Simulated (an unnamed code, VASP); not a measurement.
# MoSeS in two plane-wave programs, part 2 of 2

One calculation is typed for both programs; each brings its own data sets. How far apart do they land? The cell is taken from a series of runs on this material, whose earlier steps may have relaxed, scaled, displaced or heated it; both programs get it as it stands.

VASP 6.6.1 and the unnamed code.

So far: The starting structure; VASP: zone-centre phonons, PBEsol, pair 1.

## 3. The unnamed code: zone-centre phonons, PBEsol, pair 1

Level of this step: the unnamed code beside VASP: Kohn-Sham DFT, plane waves, PBEsol (unnamed code).

The unnamed code runs on its PAW soft_1 files.

The same cell, functional and mesh now go to the unnamed code, which takes its cutoff from its data sets.

input.yaml

```yaml
crystal:
  lattice:
    - [3.1070149424, 0.0, 0.0]
    - [-1.5535074712, 2.773973062, 0.0]
    - [0.0, 0.0, 30.4]
  atoms:
    - { symbol: Mo, position: [0.3346168582, 0.6692337163, 0.3297633829] }
    - { symbol: S, position: [0.665938093, 0.331876186, 0.3804580076] }
    - { symbol: Se, position: [0.6661117155, 0.332223431, 0.2733312411] }
  periodic: [true, true, false]
kpoints:
  mp_grid: { grid: [12, 12, 1] }
hamiltonian:
  xc: pbesol
  pseudopotentials: { kind: paw, paw: { folder: soft_1 }, xc_functional: pbe }
scf:
  occupations: { method: fixed }
output:
  eigenvalues: true
phonons:
  method: dfpt
```

On the command line:

```sh
$ dft run input.yaml --threads 4 --pin off --max-ram 16384MiB --backend cpu --events-out ev --progress --plain --runs-dir out
```

Numbers of over 12 decimals in the logs are rounded to 6 here.

The program printed:

```text
zone centre: on kpoints.mp_grid the ground state, and the responses unless they are solved on pairs of k-points, stand on 43 of the mesh's 144 k-points, reduced under 2 symmetry operations, with k and −k counted as one. Each operation leaves every solved displacement unchanged or reverses it
Engine: dft, aarch64-unknown-linux-gnu
Pseudopotentials: kind: paw
Pseudopotential: Mo, paw, valence charge 14, recommended cutoff 420 eV (normal), soft_1/Mo.paw
Pseudopotential: S, paw, valence charge 6, recommended cutoff 420 eV (normal), soft_1/S.paw
Pseudopotential: Se, paw, valence charge 16, recommended cutoff 420 eV (normal), soft_1/Se.paw
Functional definition: PBEsol
  exchange = pbesol_x
  correlation = pbesol_c
Crystal: 3 atoms, lattice volume = 262.011 Å³
Basis set: ecut = 420 eV, 5117 PW (Γ), exchange–correlation on 48×48×432 points (8 copies of the dense FFT grid, shifted against one another)
Bands: 22, of which v1, the nominal top of the filled ones, is band 18 counted from 1 (17 counted from 0)
Symmetry: 2 space group operations
k-points: 43 of 144 (time reversal used)
Non-local potential: Mo, projectors of the file, l = 0: 3, l = 1: 2, l = 2: 2, l = 3: 1
Non-local potential: S, projectors of the file, l = 0: 2, l = 1: 2, l = 2: 1
Non-local potential: Se, projectors of the file, l = 0: 2, l = 1: 2, l = 2: 3, l = 3: 1
PAW form: soft (Blöchl's): semilocal exchange-correlation on the pseudo side does not see the compensation charge
PAW frozen core: Mo, regenerated for the run's functional, and the local potential with it (the file was generated under x = pbe(κ = 0.804, μ = 0.219515), c = pbe(β = 0.066725))
PAW frozen core: S, regenerated for the run's functional, and the local potential with it (the file was generated under x = pbe(κ = 0.804, μ = 0.219515), c = pbe(β = 0.066725))
PAW frozen core: Se, regenerated for the run's functional, and the local potential with it (the file was generated under x = pbe(κ = 0.804, μ = 0.219515), c = pbe(β = 0.066725))
PAW one-centre angular grid: Mo, 590 points (default); XC on 64 Gauss nodes
PAW one-centre angular grid: S, 110 points (default); XC on 64 Gauss nodes
PAW one-centre angular grid: Se, 590 points (default); XC on 64 Gauss nodes
Initial density: superposition of atomic densities (neutral atoms: chi_scale 0, normalization atom)
Initial wavefunctions: pseudopotential atomic-orbital guess
Functional: x = pbesol(κ = 0.804, μ = 0.123457), c = pbesol(β = 0.046)
SCF iter   1: F=—  HF=-11210.252502 eV  |F-HF|=—  |Δ(HF+E_count)|=         —  Δρ=3.52e-2  dr2=4.70e0  ethr=3.10e-3  ⟨swp⟩=7.1  Hψ=5471  notcnv=0  defer=71
preconditioner: auto → Resta (q_TF=auto, 1.960 Å⁻¹)  ε∞=2.2  [insulator: Δε(μ)=1.657 eV  Ē_g=8.822 eV  n_scr=18 (ndim 8)  ℏωp=9.7 eV  f_vac=0.761  ε∞_Penn≈2.2  vacuum switching on, ρ_ref=5.6e-3 e/Å³]
SCF iter   2: F=—  HF=-11209.693455 eV  |F-HF|=—  |Δ(HF+E_count)|=   5.59e-1  Δρ=2.34e-2  dr2=4.92e0  ethr=3.10e-3  ⟨swp⟩=4.8  Hψ=2985  notcnv=0  defer=78
SCF iter   3: F=—  HF=-11209.113074 eV  |F-HF|=—  |Δ(HF+E_count)|=   5.80e-1  Δρ=1.05e-2  dr2=3.12e-1  ethr=3.10e-3  ⟨swp⟩=4.8  Hψ=2243  notcnv=0  defer=79
SCF iter   4: F=—  HF=-11209.053655 eV  |F-HF|=—  |Δ(HF+E_count)|=   5.94e-2  Δρ=3.29e-3  dr2=5.31e-2  ethr=8.66e-4  ⟨swp⟩=3.5  Hψ=1851  notcnv=0  defer=82
SCF iter   5: F=—  HF=-11209.057320 eV  |F-HF|=—  |Δ(HF+E_count)|=   3.66e-3  Δρ=2.11e-3  dr2=9.78e-2  ethr=1.48e-4  ⟨swp⟩=4.5  Hψ=1829  notcnv=0  defer=86
SCF iter   6: F=—  HF=-11209.050817 eV  |F-HF|=—  |Δ(HF+E_count)|=   6.50e-3  Δρ=1.07e-3  dr2=2.24e-2  ethr=1.48e-4  ⟨swp⟩=2.3  Hψ=1165  notcnv=0  defer=85
SCF iter   7: F=—  HF=-11209.049575 eV  |F-HF|=—  |Δ(HF+E_count)|=   1.24e-3  Δρ=2.09e-4  dr2=2.35e-4  ethr=6.22e-5  ⟨swp⟩=2.9  Hψ=1331  notcnv=0  defer=86
SCF iter   8: F=—  HF=-11209.049738 eV  |F-HF|=—  |Δ(HF+E_count)|=   1.62e-4  Δρ=7.54e-5  dr2=1.26e-5  ethr=6.53e-7  ⟨swp⟩=3.7  Hψ=2268  notcnv=0  defer=86
SCF iter   9: F=—  HF=-11209.049744 eV  |F-HF|=—  |Δ(HF+E_count)|=   5.92e-6  Δρ=3.92e-5  dr2=2.20e-5  ethr=3.51e-8  ⟨swp⟩=4.2  Hψ=2329  notcnv=0  defer=86
SCF iter  10: F=—  HF=-11209.049742 eV  |F-HF|=—  |Δ(HF+E_count)|=   1.25e-6  Δρ=1.07e-5  dr2=3.18e-6  ethr=3.51e-8  ⟨swp⟩=2.8  Hψ=1572  notcnv=0  defer=82
SCF iter  11: F=—  HF=-11209.049735 eV  |F-HF|=—  |Δ(HF+E_count)|=   7.38e-6  Δρ=3.40e-6  dr2=2.75e-7  ethr=8.82e-9  ⟨swp⟩=2.1  Hψ=1343  notcnv=0  defer=75
SCF iter  12: F=—  HF=-11209.049735 eV  |F-HF|=—  |Δ(HF+E_count)|=  5.15e-10  Δρ=3.69e-6  dr2=1.15e-7  ethr=7.64e-10  ⟨swp⟩=3.3  Hψ=1580  notcnv=0  defer=74
SCF iter  13: F=—  HF=-11209.049735 eV  |F-HF|=—  |Δ(HF+E_count)|=   1.10e-8  Δρ=1.22e-6  dr2=1.31e-8  ethr=3.20e-10  ⟨swp⟩=2.7  Hψ=1244  notcnv=0  defer=74
SCF iter  14: F=—  HF=-11209.049735 eV  |F-HF|=—  |Δ(HF+E_count)|=   1.75e-9  Δρ=8.60e-7  dr2=3.67e-9  ethr=3.65e-11  ⟨swp⟩=3.3  Hψ=1855  notcnv=0  defer=74
SCF iter  15: F=—  HF=-11209.049735 eV  |F-HF|=—  |Δ(HF+E_count)|=  3.97e-10  Δρ=1.80e-7  dr2=3.66e-10  ethr=1.02e-11  ⟨swp⟩=2.8  Hψ=1426  notcnv=0  defer=74
SCF iter  16: F=-11209.049735 eV  HF=-11209.049735 eV  |F-HF|=1.02e-10  |Δ(HF+E_count)|=  2.91e-10  Δρ=3.92e-8  dr2=5.33e-12  ethr=1.00e-12  ⟨swp⟩=20.1  Hψ=9719  notcnv=0
SCF 1 converged in 16 iterations: F = -11209.049735 eV  dr2 = 5.33e-12
  greatest PAW one-centre occupation: 1.000 electrons in one spin orbital (limit 2), on the Se atom at site 2 (counted from 0), in its partial waves of l = 2
DFPT response loops at Γ: preconditioner auto → none (the input reference at scf.mixing.eps_inf says where Resta's filter doesn't serve); β = 0.50; Broyden in place of MSR1
SCF converged after 16 iterations
Free energy (F): -11209.049735 eV
Harris-Foulkes:  -11209.049735 eV  (|F-HF|=1.02e-10)
Internal energy: -11209.049735 eV  (E = F + TS)
E sigma→0 (E₀):  -11209.049735 eV
Fermi energy:    -5.610948 eV
--- Per-component energies (eV) ---
  E_band       = -1097.313512
  E_kinetic    = 641.750523
  E_local      = -86676.960170  (includes V_loc(G=0)·N_el)
  E_nonlocal   = -167.917038
  E_hartree    = 42929.625409
  E_xc         = -349.181060
  E_vxc        = -393.929681  (∫ρ·V_xc dr)
  E_paw        = -5832.790958  (= ΣΔE_a)
  E_vpaw       = -359.507472  (= ΣTr[D̂ρ^β])
  E_aug_tail   = -0.000319  (compensation charges beyond the density's cutoff)
  E_ewald      = 38245.144177
  E_core_change = 1.279701  (= ΣΔE_core)
  E_smearing   = -0.000000  (= −TS)
  E_closure    = -0.000000  (closes the sum)
  Σ components = -11209.049735   (vs F -11209.049735, Δ=0.00e0)
--- Band table (eV; the first three rows and the last of 43) ---
  k-point 0: bands = [... 14 lower, -7.8139, -6.7774, -6.5288, -5.8800, -2.6498, -2.4559, -2.3425, -2.0278]
  k-point 1: bands = [... 14 lower, -7.7353, -6.7480, -6.6626, -5.8941, -2.8515, -2.7730, -2.3632, -2.1053]
  k-point 2: bands = [... 14 lower, -7.5940, -6.8741, -6.8609, -6.0660, -3.5352, -2.8885, -2.5801, -1.8676]
  k-point 42: bands = [... 14 lower, -9.0168, -8.5061, -7.3085, -6.1201, -3.5493, -2.6953, -2.4473, -0.9979]
--- Phonons (Γ-DFPT): 9 representative perturbations + reference, on 43 of 144 k-points (Σ response iterations 39) ---
  k mesh reduced under 2 symmetry operations, with k and −k counted as one. Each operation leaves every solved displacement unchanged or reverses it
  ASR residual: 5.332e-5 → 0.000e0 eV/Å²; symmetrization residual: 1.062e-5 eV/Å²
  ASR residual per site (eV/Å²): 5.33e-5 2.09e-5 3.90e-5
  Γ frequencies (cm⁻¹): 0.00 0.00 0.00 206.99 209.82 291.83 356.78 363.22 447.89
  non-analytic LO–TO correction: not included (Born effective charges unavailable; polar crystals: no LO–TO splitting at Γ)
```

Elapsed: 89 s, on 4 threads of Arm Neoverse V1, shared host; peak memory 1.2 GiB.

## 4. Differences

Known differences besides the potentials themselves: fixed occupations in the unnamed code, narrow Gaussian smearing in VASP; the unnamed code cuts the interaction across the vacuum, VASP repeats the sheet with a dipole correction (LDIPOL); the data sets hold 36 valence electrons in the unnamed code (on its PAW soft_1 files) and 26 in VASP; the cutoff is 420 eV in the unnamed code and 500 eV in VASP; the unnamed code makes its cores anew for this functional, VASP keeps those of its PBE data sets. Total energies have different zeros and are not compared.

The two programs side by side:

```csv
quantity,unnamed code,VASP,difference
frequency 1 of the sorted lists (cm⁻¹),0.0,-178.8,+178.8
```

That frequency is where the two lists differ most. Here are all the zone-centre modes by rising frequency (cm⁻¹; imaginary ones negative). Three are rigid translations and should lie at zero:

```csv
program,modes
unnamed code,"0.0, 0.0, 0.0, 207.0, 209.8, 291.8, 356.8, 363.2, 447.9"
VASP,"-178.8, -0.1, -0.1, 207.6, 210.1, 313.9, 357.1, 363.0, 478.6"
```

Not compared: the zone-centre modes one by one (VASP has an acoustic mode far from zero). Where the cell holds vacuum, a pressure given here is an average over it and none of the material.

## 5. VASP: zone-centre phonons, PBEsol, pair 2

Second derivatives magnify differences that forces hide, and they need a tight electronic threshold.

INCAR

```
SYSTEM = MoSeS
PREC = Accurate
ENCUT = 500
EDIFF = 1E-08
NELM = 120
ISMEAR = 0
SIGMA = 0.01
LREAL = .FALSE.
ALGO = Normal
GGA = PS
NBANDS = 19
LASPH = .TRUE.
LORBIT = 11
LWAVE = .FALSE.
LCHARG = .FALSE.
ISIF = 2
LDIPOL = .TRUE.
IDIPOL = 3
DIPOL = 0.5 0.5 0.328
LVHAR = .TRUE.
IBRION = 8
GGA_COMPAT = .FALSE.
EFERMI = MIDGAP
NELMDL = -8
KPAR = 2
```

POSCAR

```
MoSeS
1.0
    3.2031081881      0.0000000000      0.0000000000
   -1.6015540940      2.6907538702      0.0000000000
    0.0000000000      0.0000000000     30.4000000000
Mo S Se
1 1 1
Direct
    0.3319163800      0.6638327599      0.3297631974
    0.6674607079      0.3349214158      0.3804574559
    0.6672895788      0.3345791576      0.2733319782
```

KPOINTS

```
Automatic mesh
0
Gamma
12 12 1
0 0 0
```

The projector-augmented-wave data sets are Mo_sv, S and Se (PBE family, release 64).

On the command line:

```sh
$ mpirun -np 2 vasp_std
```

The program printed:

```text
[banner, memory and clock lines left out]
running    2 mpi-ranks, on    1 nodes
[...]
[... a notice as in an earlier step ...]

 LDA part: xc-table for (Slater+PW92), standard interpolation
 POSCAR, INCAR and KPOINTS ok, starting setup
[...]
entering main loop
       N       E                     dE             d eps       ncg     rms          rms(c)
DAV:   1     0.150655591084E+03    0.15066E+03   -0.12596E+04  2314   0.994E+02
DAV:   2    -0.110983029471E+02   -0.16175E+03   -0.15871E+03  2375   0.213E+02
DAV:   3    -0.235375855639E+02   -0.12439E+02   -0.12385E+02  2246   0.552E+01
DAV:   4    -0.236845152441E+02   -0.14693E+00   -0.14655E+00  2096   0.663E+00
[...]
DAV:  29    -0.224462584907E+02   -0.77281E-07    0.47316E-10  1279   0.624E-05    0.424E-05
DAV:  30    -0.224462585124E+02   -0.21666E-07    0.71271E-10  1172   0.305E-05    0.175E-05
DAV:  31    -0.224462585189E+02   -0.65324E-08    0.74363E-10  1087   0.247E-05
   1 F= -.22446259E+02 E0= -.22446259E+02  d E =0.000000E+00
[...]
RMM:  10    -0.665869685384E-01    0.42722E-07   -0.20947E-09  2966   0.665E-05    0.148E-05
RMM:  11    -0.665869479389E-01    0.20600E-07    0.88611E-10  3049   0.426E-05    0.474E-06
RMM:  12    -0.665869448992E-01    0.30397E-08    0.40407E-09  2943   0.278E-05    0.172E-06
 first order change of Fermi-energy  -0.14302E+00
 force on displaced ion       3 direction 2 :  -0.000  -8.985   0.380
 Linear response progress:
  Degree of freedom:   9/  9
       N       E                     dE             d eps       ncg     rms          rms(c)
RMM:   1    -0.166625233361E+00   -0.16663E+00   -0.10239E-01  4227   0.192E+00
RMM:   2    -0.131445003408E+00    0.35180E-01   -0.19932E-02  2818   0.659E-01    0.345E-01
RMM:   3    -0.127328794197E+00    0.41162E-02   -0.21062E-02  2912   0.445E-01    0.266E-01
RMM:   4    -0.125054790698E+00    0.22740E-02   -0.14214E-03  2534   0.162E-01    0.168E-01
[...]
RMM:  24    -0.125633039914E+00   -0.46074E-07    0.16112E-09  2761   0.244E-05    0.467E-07
RMM:  25    -0.125633074667E+00   -0.34753E-07   -0.87009E-09  2729   0.239E-05    0.305E-07
RMM:  26    -0.125633083668E+00   -0.90008E-08    0.50639E-09  2492   0.234E-05    0.141E-07
 first order change of Fermi-energy   0.46576E+00
 force on displaced ion       3 direction 3 :   0.000   0.377  -8.805
 Linear response finished
```

From OUTCAR (step 5):

```text
  Total        0.5664232      2.3815301      0.0755284      0.0000000     -0.0030628     -0.0000000
  in kB        3.4636378     14.5628872      0.4618507      0.0000000     -0.0187286     -0.0000000
  external PRESSURE =       6.1627919 kB  Pullay stress =       0.0000000 kB

 POSITION                                       TOTAL-FORCE (eV/Angst)
 -----------------------------------------------------------------------------------
      0.00000      1.78621     10.02480        -0.000000     -0.000879      0.045834
      1.60155      0.90119     11.56591        -0.000000     -0.000476      0.003874
      1.60155      0.90027      8.30929         0.000000      0.001354     -0.049708
 -----------------------------------------------------------------------------------
    total drift:                               -0.000000      0.000077     -0.000360

[... 1 part as in an earlier step ...]

[... 1 further part left out ...]
```

## 6. The unnamed code: zone-centre phonons, PBEsol, pair 2

The same cell, functional and mesh now go to the unnamed code, which takes its cutoff from its data sets.

The cell is taken from a series of runs on this material, whose earlier steps may have relaxed, scaled, displaced or heated it; both programs get it as it stands.

input.yaml, the sections that differ from step 3:

```yaml
crystal:
  lattice:
    - [3.2031081881, 0.0, 0.0]
    - [-1.601554094, 2.6907538702, 0.0]
    - [0.0, 0.0, 30.4]
  atoms:
    - { symbol: Mo, position: [0.33191638, 0.6638327599, 0.3297631974] }
    - { symbol: S, position: [0.6674607079, 0.3349214158, 0.3804574559] }
    - { symbol: Se, position: [0.6672895788, 0.3345791576, 0.2733319782] }
  periodic: [true, true, false]
# kpoints, hamiltonian, scf, output, phonons: as in step 3
```

On the command line:

```sh
$ dft run input.yaml --threads 4 --pin off --max-ram 16384MiB --backend cpu --events-out ev --progress --plain --runs-dir out
```

The program printed:

```text
[...]
Crystal: 3 atoms, lattice volume = 262.011 Å³
Basis set: ecut = 420 eV, 5113 PW (Γ), exchange–correlation on 48×48×432 points (8 copies of the dense FFT grid, shifted against one another)
Bands: 22, of which v1, the nominal top of the filled ones, is band 18 counted from 1 (17 counted from 0)
Symmetry: 2 space group operations
k-points: 43 of 144 (time reversal used)
[...]
k-point 2: bands = [... 14 lower, -7.9016, -7.2108, -6.7170, -5.9832, -3.3282, -2.9153, -2.8676, -2.0130]
  k-point 42: bands = [... 14 lower, -8.9420, -8.6662, -7.3828, -5.9607, -3.5565, -2.8748, -2.5796, -0.9698]
[...]
ASR residual: 1.436e-4 → 0.000e0 eV/Å²; symmetrization residual: 1.344e-5 eV/Å²
  ASR residual per site (eV/Å²): 1.44e-4 2.47e-5 6.81e-5
  Γ frequencies (cm⁻¹): 0.00 0.00 0.00 207.28 209.56 291.85 356.90 363.07 447.93
[...]
[key lines of the parts left out:]
SCF converged after 16 iterations
Free energy (F): -11209.050327 eV
Fermi energy:    -5.611104 eV
```

It took 92 s on 4 threads of Arm Neoverse V1, shared host; peak memory 1.2 GiB.

## 7. Comparison

What differs besides the data sets and the points named for the pairs above, as far as they apply: the data sets hold 36 valence electrons in the unnamed code (on its PAW soft_1 files) and 26 in VASP. Total energies have different zeros and are not compared.

Both answers:

```csv
quantity,unnamed code,VASP,difference
frequency 1 of the sorted lists (cm⁻¹),0.0,-178.8,+178.8
```

That frequency is where the two lists differ most. Here are all the zone-centre modes by rising frequency (cm⁻¹; imaginary ones negative). Three are rigid translations and should lie at zero:

```csv
program,modes
unnamed code,"0.0, 0.0, 0.0, 207.3, 209.6, 291.9, 356.9, 363.1, 447.9"
VASP,"-178.8, -0.1, -0.1, 207.7, 210.0, 313.9, 356.7, 363.3, 478.7"
```

Not compared: the zone-centre modes one by one (VASP has an acoustic mode far from zero). Where the cell holds vacuum, a pressure given here is an average over it and none of the material.

## 8. Summary of results

| Quantity | Value |
| --- | --- |
| difference in frequency 1 of the sorted lists (zone-centre phonons, PBEsol, pair 1) | 179 cm⁻¹ |
| difference in frequency 1 of the sorted lists (zone-centre phonons, PBEsol, pair 2) | 179 cm⁻¹ |

**Reading.** The difference in frequency 1 of the sorted lists is 179 cm⁻¹ (zone-centre phonons, PBEsol, pair 1). The data sets hold unlike numbers of valence electrons (36 in the unnamed code and 26 in VASP), so part of the differences may come from the potentials. What causes the difference of the zone-centre phonons, PBEsol, pair 1 pair stays open here. What causes the difference of the zone-centre phonons, PBEsol, pair 2 pair stays open here. Such differences can come from data sets, numerical settings and the points named under the comparisons, not from the functional's error against experiment.

## Rerun: the dipole correction in a response run

The input of VASP's phonon run in step 5 combines linear response (IBRION = 8) with the dipole correction (LDIPOL). VASP doesn't warn of that, but in this version the combination can spoil the modes that move atoms along the normal. The modes show it: a free slab can be moved in any direction at no cost, so three of them must be zero, yet only two lie within 10 cm⁻¹ of zero.

The rerun leaves the dipole correction out. Changes to INCAR:

```diff
-LDIPOL = .TRUE.
-IDIPOL = 3
-DIPOL = 0.5 0.5 0.328
-LVHAR = .TRUE.
-KPAR = 2
+KPAR = 16
```

KPAR shares the k points among the ranks. The runs of the test:

| run | LDIPOL |
| --- | --- |
| first run | on |
| rerun | off |
| finite displacements | on |

The modes in cm⁻¹, with imaginary ones negative and each column sorted, so that a row need not be the same vibration throughout:

| no. | first run | rerun | finite displacements | unnamed code, unchanged |
| --- | --- | --- | --- | --- |
| 1 | -178.8 | -0.1 | -0.1 | 0.0 |
| 2 | -0.1 | -0.1 | -0.1 | 0.0 |
| 3 | -0.1 | -0.1 | 0.0 | 0.0 |
| 4 | 207.7 | 207.7 | 207.7 | 207.3 |
| 5 | 210.0 | 209.8 | 209.8 | 209.6 |
| 6 | 313.9 | 293.1 | 293.0 | 291.9 |
| 7 | 356.7 | 356.7 | 356.7 | 356.9 |
| 8 | 363.3 | 362.9 | 362.8 | 363.1 |
| 9 | 478.7 | 448.0 | 448.0 | 447.9 |

Finite displacements (IBRION = 6) are an independent check, and do work with the dipole correction. Row by row, the rerun and that check differ by at most 0.1 cm⁻¹. The first run was on 2 MPI ranks of Intel Xeon Platinum 8488C (Sapphire Rapids), shared host. The new runs used another build of VASP 6.6.1, on 16 MPI ranks of AMD EPYC (Zen 3) in a virtual machine, shared host.

Other runs of this study shared this setting, and were rerun too (modes are numbered from the lowest):

| run | quantity | first | rerun |
| --- | --- | --- | --- |
| PBEsol phonon run, first cell vector 3.107 Å | mode 1 (cm⁻¹) | -178.8 | -0.1 |
|  | mode 6 (cm⁻¹) | 313.9 | 293.1 |

Row by row, the first run and the rerun differ most at no. 1 (-178.8 against -0.1 cm⁻¹), no. 6 (313.9 against 293.1 cm⁻¹) and no. 9 (478.7 against 448.0 cm⁻¹). Row by row, the rerun and the unnamed code differ by at most 1.3 cm⁻¹. The new values replace the first ones. The other numbers above are still those of the first settings.

[Lines on the potential files, build, host, timing and source positions are cut from VASP's logs without a mark.]

[Logs are printed without paths, hosts, clocks, repeated set-up lines and the standing remarks that a program may print on its own settings, such as how far it seeks lower states.]

[Hosts, paths, dates, database ids (printed as entryN), source tags and the programs' standing remarks are cut or masked in the printed files.]

[VASP runs that did not converge can be left out without a line of their own.]
